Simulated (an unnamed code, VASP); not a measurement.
# Cross-check of HfO2 between VASP and the unnamed code, part 2 of 3

Aim: how closely do two programs agree when they are given the same cell, functional and k mesh? The cell is taken from a series of runs on this material, whose earlier steps may have relaxed, scaled, displaced or heated it; both programs get it as it stands.

VASP 6.6.1 and the unnamed code.

So far: The starting structure; the unnamed code: zone-centre phonons, PBE, pair 1.

**3. VASP: zone-centre phonons, PBE, pair 1**

Level of this step: PBE; plane waves and PAW (Hf_pv, O) (VASP).

The same cell, functional and mesh now go to VASP, with its own data sets.

Lines of VASP's logs that name or quote its potential files are left out.

Input file INCAR:

```
SYSTEM = HfO2
PREC = Accurate
ENCUT = 600
EDIFF = 1E-08
NELM = 120
ISMEAR = 0
SIGMA = 0.01
LREAL = .FALSE.
ALGO = Normal
GGA = PE
NBANDS = 17
LASPH = .TRUE.
LORBIT = 11
LWAVE = .FALSE.
LCHARG = .FALSE.
ISIF = 2
LDIPOL = .TRUE.
IDIPOL = 3
DIPOL = 0.5 0.5 0.353
LVHAR = .TRUE.
IBRION = 8
GGA_COMPAT = .FALSE.
EFERMI = MIDGAP
NELMDL = -8
KPAR = 2
```

Input file POSCAR:

```
HfO2
1.0
    3.2523832784      0.0000000000      0.0000000000
   -1.6261916392      2.8166465420      0.0000000000
    0.0000000000      0.0000000000     28.3080000000
Hf O
1 2
Direct
    0.0000000000      0.0000000000      0.3532570298
    0.3333333333      0.6666666667      0.3875245385
    0.6666666667      0.3333333333      0.3189895211
```

Input file KPOINTS:

```
Automatic mesh
0
Gamma
9 9 1
0 0 0
```

PAW data sets: Hf_pv and O (PBE family, release 64).

Run with:

```sh
$ mpirun -np 2 vasp_std
```

Numbers of over 12 decimals in the logs are rounded to 6 here.

Log:

```text
[banner, memory and clock lines left out]
running    2 mpi-ranks, on    1 nodes
 distrk:  each k-point on    1 cores,    2 groups
 distr:  one band on    1 cores,    1 groups

 POSCAR found type information on POSCAR HfO
 POSCAR found :  2 types and       3 ions
 LDA part: xc-table for (Slater+PW92), standard interpolation
 POSCAR, INCAR and KPOINTS ok, starting setup
 FFT: planning ... GRIDC
 FFT: planning ... GRID_SOFT
 FFT: planning ... GRID
 WAVECAR not read
 entering main loop
       N       E                     dE             d eps       ncg     rms          rms(c)
DAV:   1     0.152467876304E+03    0.15247E+03   -0.10597E+04   504   0.105E+03
DAV:   2    -0.115431706876E+02   -0.16401E+03   -0.15550E+03   556   0.221E+02
DAV:   3    -0.350466171704E+02   -0.23503E+02   -0.23432E+02   502   0.856E+01
DAV:   4    -0.354185740524E+02   -0.37196E+00   -0.37118E+00   598   0.125E+01
DAV:   5    -0.354227171540E+02   -0.41431E-02   -0.41407E-02   576   0.127E+00
DAV:   6    -0.354228254101E+02   -0.10826E-03   -0.10823E-03   573   0.200E-01
DAV:   7    -0.354228290936E+02   -0.36834E-05   -0.36833E-05   576   0.343E-02
DAV:   8    -0.354228292363E+02   -0.14271E-06   -0.14275E-06   582   0.683E-03    0.545E+01
DAV:   9    -0.300579068582E+02    0.53649E+01   -0.30406E+01   456   0.349E+01    0.470E+01
DAV:  10    -0.299010548752E+02    0.15685E+00   -0.20520E+00   490   0.110E+01    0.214E+01
DAV:  11    -0.298473274922E+02    0.53727E-01   -0.35298E-01   599   0.387E+00    0.299E+00
DAV:  12    -0.298395887234E+02    0.77388E-02   -0.26495E-02   564   0.138E+00    0.224E+00
DAV:  13    -0.298384717969E+02    0.11169E-02   -0.35966E-03   631   0.412E-01    0.350E-01
DAV:  14    -0.298385724209E+02   -0.10062E-03   -0.39964E-04   453   0.144E-01    0.303E-01
[...]
DAV:  22    -0.298394350991E+02   -0.14374E-04   -0.29047E-07   616   0.211E-03    0.129E-03
DAV:  23    -0.298394490718E+02   -0.13973E-04   -0.40087E-07   499   0.203E-03    0.293E-04
DAV:  24    -0.298394520267E+02   -0.29549E-05   -0.80115E-08   554   0.838E-04    0.531E-04
DAV:  25    -0.298394534430E+02   -0.14162E-05   -0.37482E-09   466   0.272E-04    0.974E-05
DAV:  26    -0.298394539740E+02   -0.53100E-06   -0.19150E-09   411   0.183E-04    0.881E-05
DAV:  27    -0.298394541643E+02   -0.19039E-06   -0.11027E-09   386   0.119E-04    0.321E-05
DAV:  28    -0.298394541879E+02   -0.23533E-07    0.63965E-11   426   0.477E-05    0.107E-05
DAV:  29    -0.298394541976E+02   -0.97118E-08    0.13729E-10   378   0.343E-05
   1 F= -.29839454E+02 E0= -.29839454E+02  d E =0.000000E+00
 Linear response reoptimize wavefunctions to high precision
DAV:   1    -0.298394542016E+02   -0.39706E-08    0.19911E-10   418   0.189E-05
DAV:   2    -0.298394542016E+02   -0.49113E-10    0.20707E-10   408   0.388E-06
 Linear response DOF=           4
 Linear response progress:
  Degree of freedom:   1/  4
       N       E                     dE             d eps       ncg     rms          rms(c)
RMM:   1    -0.223239489066E+00   -0.22324E+00    0.25872E+00  1043   0.101E+01
RMM:   2    -0.217810810762E+00    0.54287E-02   -0.30141E-02  1343   0.117E+00    0.925E-01
RMM:   3    -0.216953505697E+00    0.85731E-03   -0.10635E-03  1496   0.181E-01    0.512E-01
RMM:   4    -0.216174551360E+00    0.77895E-03   -0.20518E-04  1713   0.935E-02    0.203E-01
RMM:   5    -0.215798866906E+00    0.37568E-03   -0.24601E-05  1710   0.381E-02    0.182E-02
RMM:   6    -0.215817332234E+00   -0.18465E-04   -0.51601E-06  1753   0.124E-02    0.219E-02
RMM:   7    -0.215817774137E+00   -0.44190E-06   -0.32026E-07  1899   0.410E-03    0.156E-02
RMM:   8    -0.215806308176E+00    0.11466E-04   -0.18129E-06  1778   0.229E-03    0.107E-03
RMM:   9    -0.215805063716E+00    0.12445E-05   -0.24583E-06  1938   0.674E-04    0.185E-04
RMM:  10    -0.215805168512E+00   -0.10480E-06   -0.15846E-06  1840   0.264E-04    0.117E-04
RMM:  11    -0.215805297861E+00   -0.12935E-06   -0.10106E-06  1935   0.165E-04    0.966E-05
RMM:  12    -0.215805319278E+00   -0.21417E-07   -0.66497E-07  1867   0.123E-04    0.511E-05
RMM:  13    -0.215805343660E+00   -0.24382E-07   -0.42762E-07  1757   0.110E-04    0.875E-06
RMM:  14    -0.215805346690E+00   -0.30304E-08   -0.72209E-08  1722   0.102E-04    0.109E-05
 first order change of Fermi-energy   0.26783E-03
 force on displaced ion       1 direction 1 :  -6.462   0.000   0.000
 Linear response progress:
  Degree of freedom:   2/  4
       N       E                     dE             d eps       ncg     rms          rms(c)
RMM:   1    -0.301430288360E+00   -0.30143E+00    0.18235E+00   544   0.905E+00
RMM:   2    -0.296116417137E+00    0.53139E-02   -0.31333E-02   693   0.123E+00    0.260E-01
RMM:   3    -0.288949394164E+00    0.71670E-02   -0.14021E-02   725   0.533E-01    0.245E-01
RMM:   4    -0.287556834066E+00    0.13926E-02   -0.16937E-03   811   0.249E-01    0.195E-01
RMM:   5    -0.286778105642E+00    0.77873E-03   -0.74413E-04   815   0.134E-01    0.154E-01
RMM:   6    -0.286574894560E+00    0.20321E-03   -0.18601E-03   820   0.206E-01    0.325E-02
RMM:   7    -0.286728969404E+00   -0.15407E-03   -0.26175E-04   859   0.722E-02    0.209E-02
RMM:   8    -0.287003522590E+00   -0.27455E-03   -0.53528E-05   843   0.295E-02    0.534E-03
RMM:   9    -0.287130759519E+00   -0.12724E-03   -0.27634E-05   870   0.177E-02    0.370E-03
RMM:  10    -0.287211805375E+00   -0.81046E-04   -0.20433E-05   799   0.101E-02    0.236E-03
RMM:  11    -0.287281981908E+00   -0.70177E-04   -0.18961E-05   768   0.971E-03    0.162E-03
RMM:  12    -0.287277848442E+00    0.41335E-05   -0.36703E-06   823   0.260E-03    0.581E-04
RMM:  13    -0.287282086779E+00   -0.42383E-05   -0.73384E-06   795   0.320E-03    0.522E-04
RMM:  14    -0.287277231392E+00    0.48554E-05   -0.53688E-06   800   0.117E-03    0.394E-04
[...]
RMM:  20    -0.287255408574E+00    0.60864E-07    0.45564E-08   818   0.132E-04    0.552E-06
RMM:  21    -0.287255438903E+00   -0.30328E-07    0.18919E-08   833   0.102E-04    0.248E-06
RMM:  22    -0.287255549270E+00   -0.11037E-06    0.18590E-08   820   0.976E-05    0.285E-06
RMM:  23    -0.287255640043E+00   -0.90773E-07    0.29691E-09   815   0.910E-05    0.131E-06
RMM:  24    -0.287255720394E+00   -0.80351E-07    0.10403E-07   820   0.898E-05    0.861E-07
RMM:  25    -0.287255784552E+00   -0.64158E-07    0.50693E-08   816   0.891E-05    0.112E-06
RMM:  26    -0.287255795035E+00   -0.10483E-07    0.12129E-07   798   0.884E-05    0.146E-07
RMM:  27    -0.287255798247E+00   -0.32123E-08    0.52050E-08   756   0.880E-05    0.167E-07
 first order change of Fermi-energy   0.18644E+00
 force on displaced ion       1 direction 3 :   0.000  -0.000 -32.539
 Linear response progress:
  Degree of freedom:   3/  4
       N       E                     dE             d eps       ncg     rms          rms(c)
RMM:   1    -0.366136810169E+00   -0.36614E+00    0.31102E-01  3230   0.389E+00
RMM:   2    -0.360436255861E+00    0.57006E-02   -0.10756E-02  2347   0.678E-01    0.846E-01
RMM:   3    -0.361794581587E+00   -0.13583E-02   -0.97760E-04  2286   0.195E-01    0.503E-01
RMM:   4    -0.364149729090E+00   -0.23551E-02   -0.81389E-04  2233   0.194E-01    0.388E-02
RMM:   5    -0.363901671313E+00    0.24806E-03   -0.49357E-05  2411   0.387E-02    0.321E-02
RMM:   6    -0.363809950130E+00    0.91721E-04   -0.40322E-06  2552   0.123E-02    0.262E-02
RMM:   7    -0.363795495344E+00    0.14455E-04   -0.44406E-07  2389   0.429E-03    0.107E-02
RMM:   8    -0.363780247351E+00    0.15248E-04   -0.54466E-07  2425   0.229E-03    0.122E-03
RMM:   9    -0.363785536020E+00   -0.52887E-05   -0.59493E-07  2711   0.793E-04    0.893E-04
RMM:  10    -0.363786079383E+00   -0.54336E-06   -0.13346E-07  2670   0.268E-04    0.162E-04
RMM:  11    -0.363785513989E+00    0.56539E-06   -0.27720E-07  2669   0.169E-04    0.976E-05
RMM:  12    -0.363785599549E+00   -0.85560E-07   -0.22784E-07  2745   0.110E-04    0.787E-06
RMM:  13    -0.363785595720E+00    0.38293E-08   -0.28245E-07  2694   0.943E-05    0.683E-06
RMM:  14    -0.363785615584E+00   -0.19864E-07    0.49080E-09  2592   0.915E-05    0.392E-06
RMM:  15    -0.363785610071E+00    0.55126E-08    0.63424E-08  2550   0.902E-05    0.216E-06
 first order change of Fermi-energy   0.24175E-04
 force on displaced ion       2 direction 1 :  -8.970   0.002   0.003
 Linear response progress:
  Degree of freedom:   4/  4
       N       E                     dE             d eps       ncg     rms          rms(c)
RMM:   1    -0.398428638100E+00   -0.39843E+00    0.27588E-01   978   0.389E+00
RMM:   2    -0.383939709283E+00    0.14489E-01   -0.10377E-02   719   0.701E-01    0.732E-01
RMM:   3    -0.384493624671E+00   -0.55392E-03   -0.40842E-03   698   0.330E-01    0.454E-01
RMM:   4    -0.385614561460E+00   -0.11209E-02   -0.17647E-03   724   0.234E-01    0.122E-01
RMM:   5    -0.385631638161E+00   -0.17077E-04   -0.43888E-04   702   0.112E-01    0.375E-02
RMM:   6    -0.385453267518E+00    0.17837E-03   -0.22086E-05   735   0.248E-02    0.211E-02
RMM:   7    -0.385423898388E+00    0.29369E-04   -0.17021E-06   740   0.804E-03    0.713E-03
RMM:   8    -0.385423653921E+00    0.24447E-06   -0.11189E-06   714   0.481E-03    0.218E-03
RMM:   9    -0.385430617475E+00   -0.69636E-05   -0.42388E-07   752   0.242E-03    0.763E-04
RMM:  10    -0.385437880798E+00   -0.72633E-05   -0.50701E-07   739   0.224E-03    0.820E-04
RMM:  11    -0.385433351704E+00    0.45291E-05   -0.87577E-07   790   0.241E-03    0.535E-04
RMM:  12    -0.385430559606E+00    0.27921E-05    0.19455E-08   794   0.113E-03    0.218E-04
RMM:  13    -0.385426879967E+00    0.36796E-05    0.36109E-07   791   0.725E-04    0.437E-04
RMM:  14    -0.385425297993E+00    0.15820E-05    0.11795E-06   804   0.333E-04    0.181E-04
[...]
RMM:  19    -0.385422463603E+00    0.99657E-07    0.35967E-09   801   0.157E-04    0.232E-05
RMM:  20    -0.385422497260E+00   -0.33657E-07    0.10033E-07   818   0.143E-04    0.701E-06
RMM:  21    -0.385422568463E+00   -0.71204E-07    0.12048E-07   801   0.142E-04    0.128E-05
RMM:  22    -0.385422613633E+00   -0.45170E-07   -0.85668E-09   797   0.131E-04    0.285E-06
RMM:  23    -0.385422635242E+00   -0.21609E-07    0.97338E-08   779   0.127E-04    0.229E-06
RMM:  24    -0.385422657356E+00   -0.22114E-07   -0.20848E-08   758   0.126E-04    0.723E-07
RMM:  25    -0.385422668863E+00   -0.11507E-07    0.84364E-08   755   0.125E-04    0.914E-07
RMM:  26    -0.385422675099E+00   -0.62354E-08   -0.33901E-08   719   0.125E-04    0.366E-07
 first order change of Fermi-energy  -0.29162E+01
 force on displaced ion       2 direction 3 :  -0.000  -0.000 -13.803
 Linear response finished
```

From OUTCAR (step 3):

```text
ion  position               nearest neighbor table
   1  0.000  0.000  0.353-   3 2.11   2 2.11   3 2.11   2 2.11   3 2.11   2 2.11
   2  0.333  0.667  0.388-   1 2.11   1 2.11   1 2.11
   3  0.667  0.333  0.319-   1 2.11   1 2.11   1 2.11

  LATTYP: Found a hexagonal cell.
 ALAT       =     3.2523832784
 C/A-ratio  =     8.7037712277

 Subroutine GETGRP returns: Found 12 space group operations
 (whereof  6 operations were pure point group operations)

The static configuration has the point symmetry C_3v.
 The point group associated with its full space group is D_3d.

 Found     12 irreducible k-points:

   k-points           NKPTS =     12   k-points in BZ     NKDIM =     12   number of bands    NBANDS=     17

   dimension x,y,z NGX =    28 NGY =   28 NGZ =  240
   dimension x,y,z NGXF=    56 NGYF=   56 NGZF=  480

   ENCUT  =  600.0 eV  44.10 Ry    6.64 a.u.   6.50  6.50 56.54*2*pi/ulx,y,z

   NELECT =      22.0000    total number of electrons

 k-points in reciprocal lattice and weights: Automatic mesh
   0.00000000  0.00000000  0.00000000       0.012
   0.11111111  0.00000000  0.00000000       0.074
   0.22222222  0.00000000  0.00000000       0.074
   0.33333333  0.00000000  0.00000000       0.074
   0.44444444  0.00000000  0.00000000       0.074
   0.11111111  0.11111111  0.00000000       0.074
   0.22222222  0.11111111  0.00000000       0.148
   0.33333333  0.11111111  0.00000000       0.148
   0.44444444  0.11111111  0.00000000       0.074
   0.22222222  0.22222222  0.00000000       0.074
   0.33333333  0.22222222  0.00000000       0.148
   0.33333333  0.33333333  0.00000000       0.025

 dipolmoment           0.000000      0.000000      0.000000 electrons x Angstroem

 average (electrostatic) potential at core
       1 -47.1448       2 -79.5448       3 -79.5448

  Total       -0.8335349     -0.8335349     -0.4883852      0.0000000      0.0000000      0.0000000
  in kB       -5.1498089     -5.1498089     -3.0173788      0.0000000      0.0000000      0.0000000
  external PRESSURE =      -4.4389989 kB  Pullay stress =       0.0000000 kB

  energy-cutoff  :      600.00
  volume of cell :      259.32
      direct lattice vectors                 reciprocal lattice vectors
     3.252383278  0.000000000  0.000000000     0.307466837  0.177516061  0.000000000
    -1.626191639  2.816646542  0.000000000     0.000000000  0.355032122  0.000000000
     0.000000000  0.000000000 28.308000000     0.000000000  0.000000000  0.035325703

 POSITION                                       TOTAL-FORCE (eV/Angst)
 -----------------------------------------------------------------------------------
      0.00000      0.00000     10.00000         0.000000     -0.000000      0.000000
     -0.00000      1.87776     10.97004         0.000000     -0.000000     -0.207382
      1.62619      0.93888      9.02996        -0.000000      0.000000      0.207382
 -----------------------------------------------------------------------------------
    total drift:                                0.000000      0.000000      0.000020

 Eigenvectors and eigenvalues of the dynamical matrix
 ----------------------------------------------------

   1 f  =   16.134563 THz   101.376447 2PiTHz  538.191079 cm-1    66.727159 meV
             X         Y         Z           dx          dy          dz
      0.000000  0.000000 10.000000     0.000000    0.000000   -0.000000
     -0.000000  1.877764 10.970045     0.000000   -0.000000    0.707107
      1.626192  0.938882  9.029955     0.000000    0.000000   -0.707107

   2 f  =   15.003231 THz    94.268079 2PiTHz  500.453908 cm-1    62.048349 meV
             X         Y         Z           dx          dy          dz
      0.000000  0.000000 10.000000     0.000000   -0.000000    0.000000
     -0.000000  1.877764 10.970045    -0.000000   -0.707107   -0.000000
      1.626192  0.938882  9.029955     0.000000    0.707107    0.000000

   3 f  =   15.003231 THz    94.268079 2PiTHz  500.453908 cm-1    62.048349 meV
             X         Y         Z           dx          dy          dz
      0.000000  0.000000 10.000000    -0.000000    0.000000   -0.000000
     -0.000000  1.877764 10.970045    -0.707107    0.000000    0.000000
      1.626192  0.938882  9.029955     0.707107   -0.000000    0.000000

   4 f  =   14.406703 THz    90.519982 2PiTHz  480.555872 cm-1    59.581308 meV
             X         Y         Z           dx          dy          dz
      0.000000  0.000000 10.000000     0.000000   -0.000000    0.469918
     -0.000000  1.877764 10.970045    -0.000000    0.000000   -0.624170
      1.626192  0.938882  9.029955     0.000000   -0.000000   -0.624170

   5 f  =    7.602547 THz    47.768211 2PiTHz  253.593669 cm-1    31.441594 meV
             X         Y         Z           dx          dy          dz
      0.000000  0.000000 10.000000    -0.000004   -0.391251    0.000000
     -0.000000  1.877764 10.970045     0.000006    0.650739   -0.000000
      1.626192  0.938882  9.029955     0.000006    0.650739    0.000000

   6 f  =    7.602547 THz    47.768211 2PiTHz  253.593669 cm-1    31.441594 meV
             X         Y         Z           dx          dy          dz
      0.000000  0.000000 10.000000    -0.391251    0.000004   -0.000000
     -0.000000  1.877764 10.970045     0.650739   -0.000006    0.000000
      1.626192  0.938882  9.029955     0.650739   -0.000006    0.000000

   7 f/i=    0.011116 THz     0.069841 2PiTHz    0.370775 cm-1     0.045970 meV
             X         Y         Z           dx          dy          dz
      0.000000  0.000000 10.000000     0.010437    0.920225   -0.000000
     -0.000000  1.877764 10.970045     0.003138    0.276639   -0.000000
      1.626192  0.938882  9.029955     0.003138    0.276639    0.000000

   8 f/i=    0.011116 THz     0.069841 2PiTHz    0.370775 cm-1     0.045970 meV
             X         Y         Z           dx          dy          dz
      0.000000  0.000000 10.000000    -0.920225    0.010437    0.000000
     -0.000000  1.877764 10.970045    -0.276639    0.003138   -0.000000
      1.626192  0.938882  9.029955    -0.276639    0.003138    0.000000

   9 f/i=    1.280783 THz     8.047395 2PiTHz   42.722310 cm-1     5.296889 meV
             X         Y         Z           dx          dy          dz
      0.000000  0.000000 10.000000     0.000000   -0.000000   -0.882710
     -0.000000  1.877764 10.970045     0.000000    0.000000   -0.332282
      1.626192  0.938882  9.029955     0.000000    0.000000   -0.332282

 ELASTIC MODULI CONTR FROM IONIC RELAXATION (kBar)
 Direction    XX          YY          ZZ          XY          YZ          ZX
 --------------------------------------------------------------------------------
 XX        -127.3356   -107.5052   -156.5002     -0.0000     39.4729      0.0000
 YY        -107.5052   -127.3356   -156.5002      0.0000    -39.4729     -0.0000
 ZZ        -156.5002   -156.5002   -208.5865      0.0000     -0.0000     -0.0000
 XY          -0.0000      0.0000      0.0000     -9.9152      0.0000     43.0572
 YZ          39.4729    -39.4729     -0.0000      0.0000   -157.1430     -0.0000
 ZX           0.0000     -0.0000     -0.0000     43.0572     -0.0000   -186.9777
 --------------------------------------------------------------------------------

 vacuum level on the upper side and lower side of the slab         1.412         1.412
```

The gap is read on the k-mesh alone, so it is an upper bound where the band edges lie off the mesh. Energies printed during the response cycles are not total energies of the cell. Harder data sets than Hf_pv exist (the GW ones), and pressures, volumes and forces can shift noticeably with them.

**4. Side by side**

Known differences besides the potentials themselves: fixed occupations in the unnamed code, narrow Gaussian smearing in VASP; the unnamed code cuts the interaction across the vacuum, VASP repeats the sheet with a dipole correction (LDIPOL); the data sets hold 38 valence electrons in the unnamed code (on its PAW soft_1 files) and 22 in VASP; the cutoff is 420 eV in the unnamed code and 600 eV in VASP. Total energies have different zeros and are not compared.

The two programs side by side:

```csv
quantity,unnamed code,VASP,difference
frequency 1 of the sorted lists (cm⁻¹),0.0,-42.7,+42.7
```

That frequency is where the two lists differ most. Here are all the zone-centre modes by rising frequency (cm⁻¹; imaginary ones negative). Three are rigid translations and should lie at zero:

| program | modes |
| --- | --- |
| unnamed code | 0.0, 0.0, 0.0, 257.2, 257.2, 505.1, 505.1, 522.3, 537.7 |
| VASP | -42.7, -0.4, -0.4, 253.6, 253.6, 480.6, 500.5, 500.5, 538.2 |

Not compared: the zone-centre modes one by one (VASP has an acoustic mode far from zero). Where the cell holds vacuum, a pressure given here is an average over it and none of the material.

**Going back: the dipole correction in a response run**

The input of VASP's phonon run in step 3 combines linear response (IBRION = 8) with the dipole correction (LDIPOL). VASP doesn't warn of that, but in this version the combination can spoil the modes that move atoms along the normal. The modes show it: a free slab can be moved in any direction at no cost, so three of them must be zero, yet only two lie within 10 cm⁻¹ of zero.

The rerun leaves the dipole correction out. Changes to INCAR:

```diff
-LDIPOL = .TRUE.
-IDIPOL = 3
-DIPOL = 0.5 0.5 0.353
-LVHAR = .TRUE.
-KPAR = 2
+KPAR = 4
```

KPAR shares the k points among the ranks. Before and after:

| run | LDIPOL |
| --- | --- |
| first run | on |
| rerun | off |
| finite displacements | on |

The modes in cm⁻¹, with imaginary ones negative and each column sorted, so that a row need not be the same vibration throughout:

| no. | first run | rerun | finite displacements | unnamed code, unchanged |
| --- | --- | --- | --- | --- |
| 1 | -42.7 | -0.4 | -0.2 | 0.0 |
| 2 | -0.4 | -0.4 | -0.2 | 0.0 |
| 3 | -0.4 | 0.0 | 0.0 | 0.0 |
| 4 | 253.6 | 253.6 | 254.1 | 257.2 |
| 5 | 253.6 | 253.6 | 254.1 | 257.2 |
| 6 | 480.6 | 500.5 | 500.7 | 505.1 |
| 7 | 500.5 | 500.5 | 500.7 | 505.1 |
| 8 | 500.5 | 517.2 | 523.5 | 522.3 |
| 9 | 538.2 | 536.9 | 536.7 | 537.7 |

Finite displacements (IBRION = 6) are an independent check, and do work with the dipole correction. Row by row, the rerun and that check differ by at most 6.3 cm⁻¹. The first run was on 2 MPI ranks of Intel Xeon 6975P-C (Granite Rapids), shared host. The new runs used another build of VASP 6.6.1, on 4 MPI ranks of AMD EPYC (Zen 3) in a virtual machine, shared host.

Row by row, the first run and the rerun differ most at no. 1 (-42.7 against -0.4 cm⁻¹), no. 6 (480.6 against 500.5 cm⁻¹) and no. 8 (500.5 against 517.2 cm⁻¹). Row by row, the rerun and the unnamed code differ by at most 5.1 cm⁻¹. These values supersede the first ones. Other numbers and conclusions above still rest on the first settings, and may be off too.

(Part 2 of 3 ends here.)

[Lines on the potential files, build, host, timing and source positions are cut from VASP's logs without a mark.]

[Logs are printed without paths, hosts, clocks, repeated set-up lines and the standing remarks that a program may print on its own settings, such as how far it seeks lower states.]

[Hosts, paths, dates, database ids (printed as entryN), source tags and the programs' standing remarks are cut or masked in the printed files.]

[VASP runs that did not converge can be left out without a line of their own.]
